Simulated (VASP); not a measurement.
# ZnSe (F-43m) in VASP: notebook

The runs below take ZnSe through dielectric tensor, with r2SCAN.

All numbers are computed with VASP 6.6.1; they aren't measurements. Logs are shortened: lines on timing, memory, paths and dates and some standing lists are left out, and cuts for length are marked.

### 1 The cell of the first run

It takes space group F-43m (No. 216, cubic). The conventional cell has a = 5.835 Å, b = 5.835 Å, c = 5.835 Å, α = 90.00°, β = 90.00°, γ = 90.00°. Within 3.3 Å of Zn (site symmetry -43m) lie 4 Se at 2.53 Å. Se (site symmetry -43m) has 4 Zn at 2.53 Å within 3.3 Å.

### 2 Dielectric tensor, r2SCAN (strain +3.0%)

The input, INCAR:

```
SYSTEM = ZnSe
PREC     = Accurate       ! precision mode
ENCUT    = 520            ! plane-wave cutoff, eV
EDIFF    = 1E-8           ! SCF threshold, eV
ISMEAR   = 0              ! smearing method
SIGMA    = 0.01           ! smearing width, eV
LREAL    = .False.        ! projectors in reciprocal space
LASPH    = .True.         ! aspherical terms in the spheres
NELM     = 60             ! most SCF steps
ALGO     = Normal         ! electronic algorithm
ISIF     = 2              ! what is computed and relaxed
LWAVE    = .False.        ! write WAVECAR
LCHARG   = .False.        ! write CHGCAR
METAGGA  = R2SCAN         ! meta-GGA
LMIXTAU  = .True.       
LCALCEPS = .True.
```

The input, KPOINTS:

```
Automatic mesh
0
Gamma
  6 6 6
  0 0 0
```

The input, POSCAR:

```
ZnSe
1.0
    0.0000000000      2.9173933049      2.9173933049
    2.9173933049      0.0000000000      2.9173933049
    2.9173933049      2.9173933049      0.0000000000
Zn Se
1 1
Direct
    0.0000000000      0.0000000000      0.0000000000
    0.2500000000      0.2500000000      0.2500000000
```

Potentials or basis: VASP PAW PBE potentials, release 64 (Zn, Se).

Run with:

```
cat potpaw_PBE.64/Zn/POTCAR potpaw_PBE.64/Se/POTCAR > POTCAR
mpirun -np 1 vasp_std > vasp.out
```

OUTCAR:

```text
SYSTEM = ZnSe
   PREC = Accurate
   ENCUT = 520
   EDIFF = 1E-8
   ISMEAR = 0
   LREAL = .False.
   LASPH = .True.
   NELM = 60
   ISIF = 2
   METAGGA = R2SCAN

 ion  position               nearest neighbor table
   1  0.000  0.000  0.000-   2 2.53   2 2.53   2 2.53   2 2.53
   2  0.250  0.250  0.250-   1 2.53   1 2.53   1 2.53   1 2.53

  LATTYP: Found a face centered cubic cell.
 ALAT       =     5.8347866098

  Lattice vectors:

 A1 = (   0.0000000000,   2.9173933049,   2.9173933049)
 A2 = (   2.9173933049,   0.0000000000,   2.9173933049)
 A3 = (   2.9173933049,   2.9173933049,   0.0000000000)

Analysis of symmetry for initial positions (statically):
=====================================================================
 Subroutine PRICEL returns:
 Original cell was already a primitive cell.

 Routine SETGRP: Setting up the symmetry group for a
 face centered cubic supercell.

 Subroutine GETGRP returns: Found 24 space group operations
 (whereof 24 operations were pure point group operations)
 out of a pool of 48 trial point group operations.

The static configuration has the point symmetry T_d .

Analysis of symmetry for dynamics (positions and initial velocities):
=====================================================================
 Subroutine PRICEL returns:
 Original cell was already a primitive cell.

 Routine SETGRP: Setting up the symmetry group for a
 face centered cubic supercell.

 Subroutine GETGRP returns: Found 24 space group operations
 (whereof 24 operations were pure point group operations)
 out of a pool of 48 trial point group operations.

The dynamic configuration has the point symmetry T_d .

 Subroutine INISYM returns: Found 24 space group operations
 (whereof 24 operations are pure point group operations),
 and found     1 'primitive' translations

----------------------------------------------------------------------------------------

                                     Primitive cell

  volume of cell :      49.6609

  direct lattice vectors                    reciprocal lattice vectors
     0.000000000  2.917393305  2.917393305    -0.171385874  0.171385874  0.171385874
     2.917393305  0.000000000  2.917393305     0.171385874 -0.171385874  0.171385874
     2.917393305  2.917393305  0.000000000     0.171385874  0.171385874 -0.171385874

  length of vectors
     4.125817179  4.125817179  4.125817179     0.296849041  0.296849041  0.296849041

  position of ions in fractional coordinates (direct lattice)
     0.000000000  0.000000000  0.000000000
     0.250000000  0.250000000  0.250000000

  ion indices of the primitive-cell ions
   primitive index   ion index
                 1           1
                 2           2

----------------------------------------------------------------------------------------

 KPOINTS: Automatic mesh

Automatic generation of k-mesh.
 Grid dimensions read from file:
 generate k-points for:    6    6    6

 Generating k-lattice:

  Cartesian coordinates                     Fractional coordinates (reciprocal lattice)
    -0.028564312  0.028564312  0.028564312     0.166666667  0.000000000  0.000000000
     0.028564312 -0.028564312  0.028564312     0.000000000  0.166666667  0.000000000
     0.028564312  0.028564312 -0.028564312     0.000000000  0.000000000  0.166666667

  Length of vectors
     0.049474840  0.049474840  0.049474840

  Shift w.r.t. Gamma in fractional coordinates (k-lattice)
     0.000000000  0.000000000  0.000000000

 Subroutine IBZKPT returns following result:
 ===========================================

 Found     16 irreducible k-points:

 Following reciprocal coordinates:
            Coordinates               Weight
  0.000000  0.000000  0.000000      1.000000
  0.166667  0.000000  0.000000      8.000000
  0.333333  0.000000  0.000000      8.000000
  0.500000  0.000000  0.000000      4.000000
  0.166667  0.166667  0.000000      6.000000
  0.333333  0.166667  0.000000     24.000000
[... 8 lines left out ...]
 -0.333333  0.333333  0.166667     24.000000
 -0.333333  0.500000  0.166667     12.000000
   k-points           NKPTS =     16   k-points in BZ     NKDIM =     16   number of bands    NBANDS=     13
   number of dos      NEDOS =    301   number of ions     NIONS =      2
   total plane-waves  NPLWV =  32768
   dimension x,y,z NGX =    32 NGY =   32 NGZ =   32
   dimension x,y,z NGXF=    64 NGYF=   64 NGZF=   64
   ions per type =               1   1
   NGX,Y,Z   is equivalent  to a cutoff of  12.89, 12.89, 12.89 a.u.
   NGXF,Y,Z  is equivalent  to a cutoff of  25.79, 25.79, 25.79 a.u.
 SYSTEM =  ZnSe
   PREC   = accura    normal or accurate (medium, high low for compatibility)
   ISTART =      0    job   : 0-new  1-cont  2-samecut
   ICHARG =      2    charge: 1-file 2-atom 10-const
   ISPIN  =      1    spin polarized calculation?
   LNONCOLLINEAR =      F non collinear calculations
   LSORBIT =      F    spin-orbit coupling
   LASPH  =      T    aspherical Exc in radial PAW
   ENCUT  =  520.0 eV  38.22 Ry    6.18 a.u.   7.67  7.67  7.67*2*pi/ulx,y,z
   NELM   =     60;   NELMIN=  2; NELMDL= -5     # of ELM steps
   EDIFF  = 0.1E-07   stopping-criterion for ELM
   LREAL  =      F    real-space projection
   EDIFFG = 0.1E-06   stopping-criterion for IOM
   NSW    =      0    number of steps for IOM
   IBRION =     -1    ionic relax: 0-MD 1-quasi-New 2-CG
   NFREE  =      0    steps in history (QN), initial steepest desc. (CG)
   ISIF   =      2    stress and relaxation
   ISYM   =      2    0-nonsym 1-usesym 2-fastsym
   POTIM  = 0.5000    time-step for ionic-motion
   TEBEG  =    0.0;   TEEND  =   0.0 temperature during run
   PSTRESS=    0.0 pullay stress
   NELECT =      18.0000    total number of electrons
   NUPDOWN=      -1.0000    fix difference up-down
   EMIN   =  10.00;   EMAX   =-10.00  energy-range for DOS
   EFERMI =   0.00;   METHOD = LEGACY
   ISMEAR =     0;   SIGMA  =   0.01  broadening in eV -4-tet -1-fermi 0-gaus
   EFERMI_NEDOS =   21; number of points for ismear=-14 and -15
   IALGO  =     38    algorithm
   IMIX   =      4    mixing-type and parameters
     AMIX     =   0.40;   BMIX     =  1.00
     AMIX_MAG =   1.60;   BMIX_MAG =  1.00
  volume/ion in A,a.u.               =      24.83       167.56
  Fermi-wavevector in a.u.,A,eV,Ry     =   1.167241  2.205766 18.537292  1.362453
  Thomas-Fermi vector in A             =   2.303744
   LORBIT       =      0    0 simple, 1 ext, 2 COOP (PROOUT), +10 PAW based schemes
   METAGGA = R2SCAN    functional components
   LHFCALC =     F    Hartree Fock is set to
   AEXX    =    0.0000 exact exchange contribution
   IVDW    =     0    specifies the selected vdW correction
   LEPSILON=     F    determine dielectric tensor
   LRPA    =     F    only Hartree local field effects (RPA)
   LRPA       =     F
 non-spin polarized calculation
 Gauss-broadening in eV      SIGMA  =   0.01
  energy-cutoff  :      520.00
  volume of cell :       49.66
 maximum number of plane-waves:      1363
 NGX is ok and might be reduce to    32
   NGX = 15   NGY = 15   NGZ = 15

 number of electron      18.0000003 magnetization

 Free energy of the ion-electron system (eV)
  ---------------------------------------------------
  ext. energy  EPLUGINS =         0.00000000
  ---------------------------------------------------
  free energy    TOTEN  =       -24.83945922 eV

  energy without entropy =      -24.83945922  energy(sigma->0) =      -24.83945922

 E-fermi :   0.6321     XC(G=0):  -9.5009

 val. band max:        0.5893031313   @ k =   0.0000   0.0000   0.0000
 cond. band min:   10000.0000000000   @ k =   0.0000   0.0000   0.0000
 fundamental gap:   9999.4106968687
 Fermi energy:         0.6321179346

 k-point     1 :       0.0000    0.0000    0.0000
  band No.  band energies     occupation
      1     -12.5845      2.00000
      2      -5.8376      2.00000
      3      -5.8370      2.00000
      4      -5.8364      2.00000
      5      -5.5113      2.00000
      6      -5.5113      2.00000
      7       0.5889      2.00000
      8       0.5891      2.00000
      9       0.5893      2.00000
     10   10000.0000      0.00000
     11   10000.0000      0.00000
     12   10000.0000      0.00000
     13   10000.0000      0.00000

 k-point     2 :       0.1667    0.0000    0.0000
  band No.  band energies     occupation
      1     -12.4331      2.00000
      2      -5.8143      2.00000
      3      -5.8136      2.00000
      4      -5.8101      2.00000
      5      -5.5125      2.00000
      6      -5.5124      2.00000
      7      -1.1542      2.00000
      8       0.3720      2.00000
      9       0.3722      2.00000
     10   10000.0000      0.00000
     11   10000.0000      0.00000
     12   10000.0000      0.00000
     13   10000.0000      0.00000

 k-point     3 :       0.3333    0.0000    0.0000
  band No.  band energies     occupation
      1     -12.0990      2.00000
      2      -5.7745      2.00000
      3      -5.7741      2.00000
      4      -5.6499      2.00000
      5      -5.5067      2.00000
      6      -5.5063      2.00000
      7      -3.1594      2.00000
      8      -0.0041      2.00000
      9      -0.0039      2.00000
     10   10000.0000      0.00000
     11   10000.0000      0.00000
     12   10000.0000      0.00000
     13   10000.0000      0.00000
[... 305 lines left out ...]
 k-point    23 :       0.0000    0.1667    0.1667
  band No.  band energies     occupation
      1     -12.3826      2.00000
      2      -5.8303      2.00000
      3      -5.7920      2.00000
      4      -5.7920      2.00000
      5      -5.5251      2.00000
      6      -5.5014      2.00000
      7      -1.1381      2.00000
      8      -0.0032      2.00000
      9      -0.0032      2.00000
     10   10000.0000      0.00000
     11   10000.0000      0.00000
     12   10000.0000      0.00000
     13   10000.0000      0.00000

 k-point    24 :       0.0000    0.3333    0.1667
  band No.  band energies     occupation
      1     -12.1066      2.00000
      2      -5.7845      2.00000
      3      -5.7461      2.00000
      4      -5.7098      2.00000
      5      -5.5194      2.00000
      6      -5.4936      2.00000
      7      -2.6257      2.00000
      8      -0.5233      2.00000
      9      -0.4224      2.00000
     10   10000.0000      0.00000
     11   10000.0000      0.00000
     12   10000.0000      0.00000
     13   10000.0000      0.00000

 [... further k-points ...]

------------------------ aborting loop because EDIFF is reached ----------------------------------------

            Ionic dipole moment: p[ion]=(     8.75218     8.75218     8.75218 ) |e| Angst

 Total electronic dipole moment: p[elc]=(     0.01570     0.01570     0.03048 ) |e| Angst

 MACROSCOPIC STATIC DIELECTRIC TENSOR (including local field effects)
 ------------------------------------------------------
           6.386104     0.000000     0.000000
           0.000000     6.386104     0.000000
          -0.000000    -0.000000     6.386104
 ------------------------------------------------------

 PIEZOELECTRIC TENSOR (including local field effects) (e Angst)
          XX          YY          ZZ          XY          YZ          ZX
  --------------------------------------------------------------------------------
  x     0.00000    -0.00000    -0.00000     0.00000    -2.21184     0.00000
  y    -0.00000    -0.00000    -0.00000    -0.00000     0.00000    -2.21184
  z    -0.00000    -0.00000     0.00000    -2.21184     0.00000     0.00000

 PIEZOELECTRIC TENSOR (including local field effects) (C/m^2)
          XX          YY          ZZ          XY          YZ          ZX
  --------------------------------------------------------------------------------
  x     0.00000    -0.00000    -0.00000     0.00000    -0.71359     0.00000
  y    -0.00000    -0.00000    -0.00000    -0.00000     0.00000    -0.71359
  z    -0.00000    -0.00000     0.00000    -0.71359     0.00000     0.00000

 BORN EFFECTIVE CHARGES (including local field effects) (in |e|, cummulative output)
 ---------------------------------------------------------------------------------
 ion    1
    1     2.17996    -0.00000     0.00000
    2    -0.00000     2.17996    -0.00000
    3     0.00000    -0.00000     2.17996
 ion    2
    1    -2.17996    -0.00000    -0.00000
    2    -0.00000    -2.17996     0.00000
    3    -0.00000     0.00000    -2.17996

  FORCE on cell =-STRESS in cart. coord.  units (eV):
  Direction    XX          YY          ZZ          XY          YZ          ZX
  --------------------------------------------------------------------------------------
  -------------------------------------------------------------------------------------
  Total       -1.4460948     -1.4460948     -1.4460948      0.0000000     -0.0000000      0.0000000
  in kB      -46.6543773    -46.6543773    -46.6543773      0.0000000     -0.0000000      0.0000000
  external PRESSURE =     -46.6543773 kB  Pullay stress =       0.0000000 kB

 VOLUME and BASIS-vectors are now :
 -----------------------------------------------------------------------------
  energy-cutoff  :      520.00
  volume of cell :       49.66
      direct lattice vectors                 reciprocal lattice vectors
     0.000000000  2.917393305  2.917393305    -0.171385874  0.171385874  0.171385874
     2.917393305  0.000000000  2.917393305     0.171385874 -0.171385874  0.171385874
     2.917393305  2.917393305  0.000000000     0.171385874  0.171385874 -0.171385874

 POSITION                                       TOTAL-FORCE (eV/Angst)
 -----------------------------------------------------------------------------------
      0.00000      0.00000      0.00000        -0.000000     -0.000000     -0.000000
      1.45870      1.45870      1.45870         0.000000      0.000000      0.000000
 -----------------------------------------------------------------------------------
    total drift:                                0.000022      0.000022      0.000022

  FREE ENERGIE OF THE ION-ELECTRON SYSTEM (eV)
  ---------------------------------------------------
  free  energy   TOTEN  =       -24.8394592229 eV

  energy  without entropy=      -24.8394592229  energy(sigma->0) =      -24.83945922
```

It took 33 min on 1 thread of AMD EPYC 9R45 (Zen 5), shared host; peak memory 0.32 GiB.

What came out:

* Band gap on the k mesh: 1.50 eV, direct
* Electronic dielectric tensor (diagonal): 6.39
* Born charges (mean of the diagonal): Zn +2.18; Se -2.18 e

Electronic dielectric tensor:
```
6.39 0.00 0.00
0.00 6.39 0.00
0.00 0.00 6.39
```

Born effective charge tensors (e):
atom 1, Zn
```
2.18 0.00 0.00
0.00 2.18 0.00
0.00 0.00 2.18
```
atom 2, Se
```
-2.18  0.00  0.00
 0.00 -2.18  0.00
 0.00  0.00 -2.18
```

Dipole moments of the cell (e·Å, modulo the quantum; the electronic one includes what the last applied field induces): ionic 8.752, 8.752, 8.752; electronic 0.016, 0.016, 0.030

Caveat: the cell differs from its parent crystal (strain +3.0%); the PAW data sets were made with another functional, which shifts forces and pressure a little.

[end of part 1 of 2]

Where the log of VASP gives a gap of about 10000 eV, its empty bands hold a placeholder energy. The results here don't use that gap.

A field or a displacement lowers the symmetry, so a later listing in VASP's log can have more k points than the NKPTS at its start.

Checking the settings:

There is a warning in the output of one of the VASP runs behind these results (ZnSe, r2SCAN, 6×6×6 mesh):

```
One or more components of EFIELD_PEAD are too large for comfort. In
all probability, you are too near to the onset of Zener tunneling.
Possible SOLUTIONS:
) Choose a smaller electric field.
) Use a less dense grid of k-points.
```

The finite field is too strong for this gap and k mesh. Near the onset of Zener tunnelling the polarised state is no longer stable, and the response needn't be linear. A weaker field also needs a tight EDIFF, as the signal shrinks with it.

The run was repeated with this line in the INCAR, and nothing else changed:

```
EFIELD_PEAD = 0.002 0.002 0.002
```

The warning no longer appears.

|  | first run | second run |
| --- | --- | --- |
| electronic dielectric constant, mean of the diagonal | 6.39 | 6.38 |
| largest Born charge in size, mean of the diagonal (e) | 2.18 | 2.22 |

With the change the largest Born charge rises by 0.04 e. The weaker field's signal is nearer the noise of the electronic convergence, so the difference is a guide to the uncertainty rather than a correction.

Both runs used VASP 6.6.1, the later one in a build with local bug fixes that don't change this comparison. The second took 13 min on one core of an Intel Xeon 6975P-C, on a shared host.
